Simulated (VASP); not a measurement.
# Ce (Fm-3m) in VASP: a series of runs

Ce is run at these levels: r2SCAN; tasks: single point.

Program: VASP 6.6.1. These are calculated values, not measurements. Logs are shortened: lines on timing, memory, paths and dates and some standing lists are left out, and cuts for length are marked.

### Step 1. The cell of the first run

Symmetry: Fm-3m, No. 225, cubic system. Conventional cell: a = 4.678 Å, b = 4.678 Å, c = 4.678 Å, α = 90.00°, β = 90.00°, γ = 90.00°. Within 4.4 Å of Ce (site symmetry m-3m) lie 12 Ce at 3.31 Å.

### Step 2. Single point, r2SCAN

Input file POSCAR:

```
Ce
1.0
    0.0000000000      2.3390384114      2.3390384114
    2.3390384114      0.0000000000      2.3390384114
    2.3390384114      2.3390384114      0.0000000000
Ce
1
Direct
    0.0000000000      0.0000000000      0.0000000000
```

Input file INCAR.step1:

```
SYSTEM = Ce
PREC = Accurate
ENCUT = 520
ISMEAR = 1
SIGMA = 1.0
LREAL = .FALSE.
LASPH = .TRUE.
NELM = 80
NBANDS = 12
GGA = PE
ALGO = Normal
EDIFF = 1E-4
LWAVE = .TRUE.
LCHARG = .FALSE.
```

Input file INCAR.step2:

```
SYSTEM = Ce
PREC = Accurate
ENCUT = 520
EDIFF = 1E-6
ISMEAR = 1
SIGMA = 1.0
LREAL = .FALSE.
LASPH = .TRUE.
NELM = 80
ALGO = Normal
ISIF = 2
LWAVE = .FALSE.
LCHARG = .TRUE.
METAGGA = R2SCAN
LMIXTAU = .TRUE.
LELF = .TRUE.
LVHAR = .TRUE.
NBANDS = 12
ISTART = 1
```

Input file KPOINTS:

```
Automatic mesh
0
G
  12 12 12
  0 0 0
```

Potentials or basis: VASP PAW PBE potentials, release 64 (Ce).

Started as:

```bash
cat potpaw_PBE.64/Ce/POTCAR > POTCAR
cp INCAR.step1 INCAR
mpirun -np 1 vasp_std > vasp.out
cp INCAR.step2 INCAR
mpirun -np 1 vasp_std > vasp.out
```

OUTCAR:

```text
SYSTEM = Ce
   PREC = Accurate
   ENCUT = 520
   EDIFF = 1E-6
   ISMEAR = 1
   LREAL = .FALSE.
   LASPH = .TRUE.
   NELM = 80
   ISIF = 2
   METAGGA = R2SCAN
   ISTART = 1

 ion  position               nearest neighbor table
   1  0.000  0.000  0.000-

  LATTYP: Found a face centered cubic cell.
 ALAT       =     4.6780768228

  Lattice vectors:

 A1 = (   0.0000000000,   2.3390384114,   2.3390384114)
 A2 = (   2.3390384114,   0.0000000000,   2.3390384114)
 A3 = (   2.3390384114,   2.3390384114,   0.0000000000)

Analysis of symmetry for initial positions (statically):
=====================================================================
 Subroutine PRICEL returns:
 Original cell was already a primitive cell.

 Routine SETGRP: Setting up the symmetry group for a
 face centered cubic supercell.

 Subroutine GETGRP returns: Found 48 space group operations
 (whereof 48 operations were pure point group operations)
 out of a pool of 48 trial point group operations.

The static configuration has the point symmetry O_h .

Analysis of symmetry for dynamics (positions and initial velocities):
=====================================================================
 Subroutine PRICEL returns:
 Original cell was already a primitive cell.

 Routine SETGRP: Setting up the symmetry group for a
 face centered cubic supercell.

 Subroutine GETGRP returns: Found 48 space group operations
 (whereof 48 operations were pure point group operations)
 out of a pool of 48 trial point group operations.

The dynamic configuration has the point symmetry O_h .

 Subroutine INISYM returns: Found 48 space group operations
 (whereof 48 operations are pure point group operations),
 and found     1 'primitive' translations

----------------------------------------------------------------------------------------

                                     Primitive cell

  volume of cell :      25.5942

  direct lattice vectors                    reciprocal lattice vectors
     0.000000000  2.339038411  2.339038411    -0.213763056  0.213763056  0.213763056
     2.339038411  0.000000000  2.339038411     0.213763056 -0.213763056  0.213763056
     2.339038411  2.339038411  0.000000000     0.213763056  0.213763056 -0.213763056

  length of vectors
     3.307899844  3.307899844  3.307899844     0.370248475  0.370248475  0.370248475

  position of ions in fractional coordinates (direct lattice)
     0.000000000  0.000000000  0.000000000

  ion indices of the primitive-cell ions
   primitive index   ion index
                 1           1

----------------------------------------------------------------------------------------

 KPOINTS: Automatic mesh

Automatic generation of k-mesh.
 Grid dimensions read from file:
 generate k-points for:   12   12   12

 Generating k-lattice:

  Cartesian coordinates                     Fractional coordinates (reciprocal lattice)
    -0.017813588  0.017813588  0.017813588     0.083333333  0.000000000  0.000000000
     0.017813588 -0.017813588  0.017813588     0.000000000  0.083333333  0.000000000
     0.017813588  0.017813588 -0.017813588     0.000000000  0.000000000  0.083333333

  Length of vectors
     0.030854040  0.030854040  0.030854040

  Shift w.r.t. Gamma in fractional coordinates (k-lattice)
     0.000000000  0.000000000  0.000000000

 Subroutine IBZKPT returns following result:
 ===========================================

 Found     72 irreducible k-points:

 Following reciprocal coordinates:
            Coordinates               Weight
  0.000000  0.000000  0.000000      1.000000
  0.083333  0.000000  0.000000      8.000000
  0.166667  0.000000  0.000000      8.000000
  0.250000  0.000000  0.000000      8.000000
  0.333333  0.000000  0.000000      8.000000
  0.416667  0.000000  0.000000      8.000000
[... 16 lines left out ...]
  0.500000  0.166667  0.000000     24.000000
 -0.416667  0.166667  0.000000     24.000000
 [... further k-points ...]
   k-points           NKPTS =     72   k-points in BZ     NKDIM =     72   number of bands    NBANDS=     12
   number of dos      NEDOS =    301   number of ions     NIONS =      1
   total plane-waves  NPLWV =  21952
   dimension x,y,z NGX =    28 NGY =   28 NGZ =   28
   dimension x,y,z NGXF=    56 NGYF=   56 NGZF=   56
   ions per type =               1
   NGX,Y,Z   is equivalent  to a cutoff of  14.07, 14.07, 14.07 a.u.
   NGXF,Y,Z  is equivalent  to a cutoff of  28.14, 28.14, 28.14 a.u.
 SYSTEM =  Ce
   PREC   = accura    normal or accurate (medium, high low for compatibility)
   ISTART =      1    job   : 0-new  1-cont  2-samecut
   ICHARG =      0    charge: 1-file 2-atom 10-const
   ISPIN  =      1    spin polarized calculation?
   LNONCOLLINEAR =      F non collinear calculations
   LSORBIT =      F    spin-orbit coupling
   LASPH  =      T    aspherical Exc in radial PAW
   ENCUT  =  520.0 eV  38.22 Ry    6.18 a.u.   6.15  6.15  6.15*2*pi/ulx,y,z
   NELM   =     80;   NELMIN=  2; NELMDL=  0     # of ELM steps
   EDIFF  = 0.1E-05   stopping-criterion for ELM
   LREAL  =      F    real-space projection
   EDIFFG = 0.1E-04   stopping-criterion for IOM
   NSW    =      0    number of steps for IOM
   IBRION =     -1    ionic relax: 0-MD 1-quasi-New 2-CG
   NFREE  =      0    steps in history (QN), initial steepest desc. (CG)
   ISIF   =      2    stress and relaxation
   ISYM   =      2    0-nonsym 1-usesym 2-fastsym
   POTIM  = 0.5000    time-step for ionic-motion
   TEBEG  =    0.0;   TEEND  =   0.0 temperature during run
   PSTRESS=    0.0 pullay stress
   NELECT =      12.0000    total number of electrons
   NUPDOWN=      -1.0000    fix difference up-down
   EMIN   =  10.00;   EMAX   =-10.00  energy-range for DOS
   EFERMI =   0.00;   METHOD = LEGACY
   ISMEAR =     1;   SIGMA  =   1.00  broadening in eV -4-tet -1-fermi 0-gaus
   EFERMI_NEDOS =   21; number of points for ismear=-14 and -15
   IALGO  =     38    algorithm
   IMIX   =      4    mixing-type and parameters
     AMIX     =   0.40;   BMIX     =  1.00
     AMIX_MAG =   1.60;   BMIX_MAG =  1.00
  volume/ion in A,a.u.               =      25.59       172.72
  Fermi-wavevector in a.u.,A,eV,Ry     =   1.271807  2.403367 22.007331  1.617493
  Thomas-Fermi vector in A             =   2.404720
   LORBIT       =      0    0 simple, 1 ext, 2 COOP (PROOUT), +10 PAW based schemes
   METAGGA = R2SCAN    functional components
   LHFCALC =     F    Hartree Fock is set to
   AEXX    =    0.0000 exact exchange contribution
   IVDW    =     0    specifies the selected vdW correction
   LEPSILON=     F    determine dielectric tensor
   LRPA    =     F    only Hartree local field effects (RPA)
 non-spin polarized calculation
 Methfessel and Paxton  Order N= 1 SIGMA  =   1.00
  energy-cutoff  :      520.00
  volume of cell :       25.59
 maximum number of plane-waves:       701
 NGX is ok and might be reduce to    28
   NGX = 13   NGY = 13   NGZ = 13

 number of electron      12.0000000 magnetization

 Free energy of the ion-electron system (eV)
  ---------------------------------------------------
  ext. energy  EPLUGINS =         0.00000000
  ---------------------------------------------------
  free energy    TOTEN  =       -30.60975134 eV

  energy without entropy =      -30.81172719  energy(sigma->0) =      -30.67707662

 E-fermi :   9.9393     XC(G=0): -12.3134

 val. band max:        9.9325457012   @ k =   0.3333   0.1667   0.0833
 cond. band min:       9.9401917633   @ k =  -0.4167   0.2500   0.0000
 fundamental gap:      0.0076460621
 Fermi energy:         9.9392973231

 k-point     1 :       0.0000    0.0000    0.0000
  band No.  band energies     occupation
      1     -26.2114      2.00000
      2      -6.7086      2.00000
      3      -6.7086      2.00000
      4      -6.7086      2.00000
      5       7.1298      2.00052
      6       9.6759      1.42907
      7      10.4463      0.25214
      8      10.4463      0.25214
      9      10.4463      0.25214
     10      11.3871     -0.05980
     11      11.3871     -0.05980
     12      11.3871     -0.05980

 k-point     2 :       0.0833    0.0000    0.0000
  band No.  band energies     occupation
      1     -26.1716      2.00000
      2      -6.9694      2.00000
      3      -6.7367      2.00000
      4      -6.7367      2.00000
      5       7.4642      2.00259
      6       9.5748      1.57387
      7      10.4126      0.28982
      8      10.4580      0.23958
      9      10.4580      0.23957
     10      11.1654     -0.07092
     11      11.1654     -0.07092
     12      11.3888     -0.05966

 k-point     3 :       0.1667    0.0000    0.0000
  band No.  band energies     occupation
      1     -26.0612      2.00000
      2      -7.6358      2.00000
      3      -6.8124      2.00000
      4      -6.8124      2.00000
      5       8.1401      2.02893
      6       9.5149      1.65164
      7      10.3174      0.40799
      8      10.4946      0.20210
      9      10.4946      0.20209
     10      10.9480     -0.05201
     11      10.9480     -0.05202
     12      11.3935     -0.05927

 k-point     4 :       0.2500    0.0000    0.0000
  band No.  band energies     occupation
      1     -25.9050      2.00000
      2      -8.4632      2.00000
      3      -6.9131      2.00000
      4      -6.9131      2.00000
      5       8.2417      2.03730
      6      10.0351      0.83867
      7      10.2253      0.53716
      8      10.5574      0.14402
      9      10.5574      0.14402
     10      10.8244     -0.01745
     11      10.8244     -0.01745
     12      11.3999     -0.05874

 k-point     5 :       0.3333    0.0000    0.0000
  band No.  band energies     occupation
      1     -25.7422      2.00000
      2      -9.2222      2.00000
      3      -7.0112      2.00000
      4      -7.0112      2.00000
      5       7.9903      2.01879
      6       9.9961      0.90401
      7      10.6047      0.10556
      8      10.6227      0.09209
      9      10.6227      0.09209
     10      10.8065     -0.01059
     11      10.8065     -0.01059
     12      11.4063     -0.05819
[... 228 lines left out ...]
      1     -25.7474      2.00000
      2      -8.7665      2.00000
      3      -7.2925      2.00000
      4      -7.2614      2.00000
      5       8.5222      2.06226
      6       9.4273      1.75319
      7      10.1545      0.64499
      8      10.6918      0.04624
      9      10.7813     -0.00005
     10      10.8238     -0.01723
     11      10.8765     -0.03463
     12      11.1182     -0.07023

 k-point    22 :       0.4167    0.1667    0.0000
  band No.  band energies     occupation
      1     -25.6098      2.00000
      2      -9.3119      2.00000
      3      -7.4854      2.00000
      4      -7.3163      2.00000
      5       8.3928      2.05108
      6       9.5427      1.61630
      7      10.2466      0.50613
      8      10.7009      0.04090
      9      10.8271     -0.01844
     10      10.8385     -0.02251
     11      10.9042     -0.04218
     12      11.1017     -0.06961

 k-point    23 :       0.5000    0.1667    0.0000
  band No.  band energies     occupation
      1     -25.5209      2.00000
      2      -9.6334      2.00000
      3      -7.6637      2.00000
      4      -7.3057      2.00000
      5       8.4128      2.05291
      6       9.4450      1.73387
      7      10.4549      0.24291
      8      10.6668      0.06181
      9      10.7746      0.00291
     10      10.9080     -0.04313
     11      11.0429     -0.06562
     12      11.0776     -0.06833

 k-point    24 :      -0.4167    0.1667    0.0000
  band No.  band energies     occupation
      1     -25.5090      2.00000
      2      -9.6647      2.00000
      3      -7.7769      2.00000
      4      -7.2322      2.00000
      5       8.5816      2.06640
      6       9.3644      1.81685
      7      10.5739      0.13013
      8      10.6431      0.07760
      9      10.7783      0.00125
     10      10.8791     -0.03541
     11      11.1172     -0.07019
     12      11.1301     -0.07054

 [... further k-points ...]

------------------------ aborting loop because EDIFF is reached ----------------------------------------

  FORCE on cell =-STRESS in cart. coord.  units (eV):
  Direction    XX          YY          ZZ          XY          YZ          ZX
  --------------------------------------------------------------------------------------
  -------------------------------------------------------------------------------------
  Total       -0.0603043     -0.0603043     -0.0603043      0.0000000      0.0000000     -0.0000000
  in kB       -3.7749990     -3.7749990     -3.7749990      0.0000000      0.0000000     -0.0000000
  external PRESSURE =      -3.7749990 kB  Pullay stress =       0.0000000 kB

 VOLUME and BASIS-vectors are now :
 -----------------------------------------------------------------------------
  energy-cutoff  :      520.00
  volume of cell :       25.59
      direct lattice vectors                 reciprocal lattice vectors
     0.000000000  2.339038411  2.339038411    -0.213763056  0.213763056  0.213763056
     2.339038411  0.000000000  2.339038411     0.213763056 -0.213763056  0.213763056
     2.339038411  2.339038411  0.000000000     0.213763056  0.213763056 -0.213763056

 POSITION                                       TOTAL-FORCE (eV/Angst)
 -----------------------------------------------------------------------------------
      0.00000      0.00000      0.00000        -0.000000     -0.000000     -0.000000
 -----------------------------------------------------------------------------------
    total drift:                                0.000000     -0.000000     -0.000000

  FREE ENERGIE OF THE ION-ELECTRON SYSTEM (eV)
  ---------------------------------------------------
  free  energy   TOTEN  =       -30.6097513389 eV

  energy  without entropy=      -30.8117271855  energy(sigma->0) =      -30.67707662
```

Run time: 74 s. Hardware: 1 thread of Intel Xeon 6975P-C (Granite Rapids), shared host; peak memory 0.19 GiB.

Results:

- Free energy: -30.6098 eV
- Pressure: -0.4 GPa
- Band gap on the k mesh: zero (bands 6 and 7 overlap by 0.52 eV)

Levels at points of the mesh, in eV from the Fermi level:
| k point | band 2 | band 3 | band 4 | band 5 | band 6 | band 7 | band 8 | band 9 | band 10 | band 11 |
| --- | --- | --- | --- | --- | --- | --- | --- | --- | --- | --- |
| (0.00, 0.00, 0.00) | -16.65 | -16.65 | -16.65 | -2.81 | -0.26 | 0.51 | 0.51 | 0.51 | 1.45 | 1.45 |
| (0.50, 0.00, 0.00) | -19.87 | -17.05 | -17.05 | -2.23 | -0.10 | 0.69 | 0.69 | 0.86 | 1.17 | 1.17 |
| (0.50, 0.50, 0.00) | -19.63 | -17.79 | -17.79 | -3.22 | -2.54 | 0.77 | 0.85 | 0.87 | 0.87 | 1.05 |

Caveat: so wide a smearing shifts energies and pressures; the PAW data sets were made with another functional, which shifts forces and pressure a little; spin-orbit coupling is left out, which moves the levels of the heavy elements; semilocal functionals describe open f shells poorly, which spoils levels, moments and volumes. Spin polarisation is off, so any magnetic state and its effect on volume and gap are missing.

### Step 3. Single point, r2SCAN

POSCAR is that of step 2.

Input file INCAR.step1:

```
SYSTEM = Ce
ALGO = Normal
EDIFF = 1E-4
ENCUT = 520
GGA = PE
ISMEAR = 1
LASPH = .TRUE.
LCHARG = .FALSE.
LREAL = .FALSE.
LWAVE = .TRUE.
NBANDS = 12
NELM = 60
PREC = Accurate
SIGMA = 0.03
```

Input file INCAR.step2:

```
SYSTEM = Ce
ALGO = Normal
EDIFF = 1E-6
ENCUT = 520
ISIF = 2
ISMEAR = 1
ISTART = 1
LASPH = .TRUE.
LCHARG = .FALSE.
LMIXTAU = .TRUE.
LREAL = .FALSE.
LWAVE = .FALSE.
METAGGA = R2SCAN
NBANDS = 12
NELM = 60
PREC = Accurate
SIGMA = 0.03
```

Input file KPOINTS:

```
k-points
0
G
  12 12 12
  0 0 0
```

Potentials or basis: VASP PAW PBE potentials, release 64 (Ce).

Started as:

```bash
cat potpaw_PBE.64/Ce/POTCAR > POTCAR
cp INCAR.step1 INCAR
mpirun -np 1 vasp_std > vasp.out
cp INCAR.step2 INCAR
mpirun -np 1 vasp_std > vasp.out
```

It took 59 s on 1 thread of Intel Xeon 6975P-C (Granite Rapids), shared host; peak memory 0.19 GiB.

Results (log left out):

| Item | Value |
| --- | --- |
| Free energy | -30.8357 eV |
| Pressure | -0.7 GPa |
| Band gap on the k mesh | zero (bands 6 and 7 overlap by 0.53 eV) |

Levels at points of the mesh, in eV from the Fermi level:
```tsv
k point	band 4	band 5	band 6	band 7	band 8	band 9
(0.00, 0.00, 0.00)	-16.73	-2.87	-0.39	0.40	0.40	0.40
(0.50, 0.00, 0.00)	-17.12	-2.29	-0.21	0.62	0.62	0.73
(0.50, 0.50, 0.00)	-17.86	-3.28	-2.60	0.71	0.74	0.80
```

Caveat: the PAW data sets were made with another functional, which shifts forces and pressure a little; spin-orbit coupling is left out, which moves the levels of the heavy elements; semilocal functionals describe open f shells poorly, which spoils levels, moments and volumes. Spin polarisation is off, so any magnetic state and its effect on volume and gap are missing.

### Step 4. Single point, r2SCAN

POSCAR is that of step 3.

Input file INCAR.step1:

```
SYSTEM = Ce
PREC     = Accurate       ! precision mode
ENCUT    = 520            ! plane-wave cutoff, eV
ISMEAR   = 1              ! smearing method
SIGMA    = 0.1            ! smearing width, eV
LREAL    = .FALSE.        ! projectors in reciprocal space
LASPH    = .TRUE.         ! aspherical terms in the spheres
NELM     = 80             ! most SCF steps
NBANDS   = 12             ! bands
GGA      = PE             ! functional
ALGO     = Normal         ! electronic algorithm
EDIFF    = 1E-4           ! SCF threshold, eV
LWAVE    = .TRUE.         ! write WAVECAR
LCHARG   = .FALSE.        ! write CHGCAR
```

Input file INCAR.step2:

```
SYSTEM = Ce
PREC     = Accurate       ! precision mode
ENCUT    = 520            ! plane-wave cutoff, eV
EDIFF    = 1E-6           ! SCF threshold, eV
ISMEAR   = 1              ! smearing method
SIGMA    = 0.1            ! smearing width, eV
LREAL    = .FALSE.        ! projectors in reciprocal space
LASPH    = .TRUE.         ! aspherical terms in the spheres
NELM     = 80             ! most SCF steps
ALGO     = Normal         ! electronic algorithm
ISIF     = 2              ! what is computed and relaxed
LWAVE    = .FALSE.        ! write WAVECAR
LCHARG   = .FALSE.        ! write CHGCAR
METAGGA  = R2SCAN         ! meta-GGA
LMIXTAU  = .TRUE.       
NBANDS   = 12             ! bands
ISTART   = 1
```

Input file KPOINTS:

```
Automatic mesh
0
G
  12 12 12
  0 0 0
```

Started as:

```bash
cat potpaw_PBE.64/Ce/POTCAR > POTCAR
cp INCAR.step1 INCAR
mpirun -np 1 vasp_std > vasp.out
cp INCAR.step2 INCAR
mpirun -np 1 vasp_std > vasp.out
```

Run time: 64 s. Hardware: 1 thread of Intel Xeon 6975P-C (Granite Rapids), shared host; peak memory 0.19 GiB.

The run converged. Its results:

| Item | Value |
| --- | --- |
| Free energy | -30.8350 eV |
| Pressure | -0.8 GPa |
| Band gap on the k mesh | zero (bands 6 and 7 overlap by 0.52 eV) |

Levels at points of the mesh, in eV from the Fermi level:
```csv
k point,band 4,band 5,band 6,band 7,band 8,band 9
"(0.00, 0.00, 0.00)",-16.73,-2.87,-0.40,0.39,0.39,0.39
"(0.50, 0.00, 0.00)",-17.13,-2.30,-0.22,0.62,0.62,0.72
"(0.50, 0.50, 0.00)",-17.87,-3.29,-2.61,0.71,0.73,0.80
```

Caveat: the PAW data sets were made with another functional, which shifts forces and pressure a little; spin-orbit coupling is left out, which moves the levels of the heavy elements; semilocal functionals describe open f shells poorly, which spoils levels, moments and volumes.

### Step 5. Overview

```tsv
smearing	gap on the mesh (eV)	pressure (GPa)
methfessel-paxton 1 eV	none	-0.4
methfessel-paxton 0.03 eV	none	-0.7
methfessel-paxton 0.1 eV	none	-0.8
```

Alike in all rows: task single point; level r2SCAN; potentials or basis VASP PAW PBE potentials, release 64 (Ce); no spin polarisation; cell as given; k mesh 12 × 12 × 12; cutoff (eV) 520.

Caveats: the PAW data sets were made with another functional, which shifts forces and pressure a little; spin-orbit coupling is left out, which moves the levels of the heavy elements; semilocal functionals describe open f shells poorly, which spoils levels, moments and volumes; so wide a smearing shifts energies and pressures (at least some runs).

Total energies depend on the potentials used, so only differences within one code and one set of settings carry meaning.

The «fundamental gap» in VASP's log is the distance between the sampled levels on either side of the Fermi energy, which even a metal has on a finite mesh.

Checking the settings:

The output of one of the VASP runs behind these results (Ce, r2SCAN, 12×12×12 mesh) holds a warning:

```
Your highest band is occupied at some k-points! Unless you are
performing a calculation for an insulator or semiconductor, without
unoccupied bands, you have included TOO FEW BANDS!! Please increase
the parameter NBANDS in file INCAR to ensure that the highest band
is unoccupied at all k-points. It is always recommended to include
a few unoccupied bands to accelerate the convergence of
molecular-dynamics runs (even for insulators or semiconductors),
since the presence of unoccupied bands improves wavefunction
prediction and helps to suppress 'band-crossings'.
```

With 12 bands the highest one wasn't always empty. A run without an empty band can't tell whether further states should be occupied, and if they should, its results are off.

The run was repeated with this line in the INCAR, all else as before:

```
NBANDS = 18
```

The warning no longer appears.

|  | first run | second run |
| --- | --- | --- |
| energy per atom, σ → 0 (eV) | -30.6771 | -30.6787 |
| pressure (GPa) | -0.38 | -0.82 |

With the change the pressure falls by 0.44 GPa. As far as this setting goes, the second run's values are the better ones. The other settings and the input cell are as before, and weren't tested.

Both runs used VASP 6.6.1, the later one in a build with local bug fixes that don't change this comparison. The second took 126 s on one core of an Intel Xeon Platinum 8259CL, on a shared host.
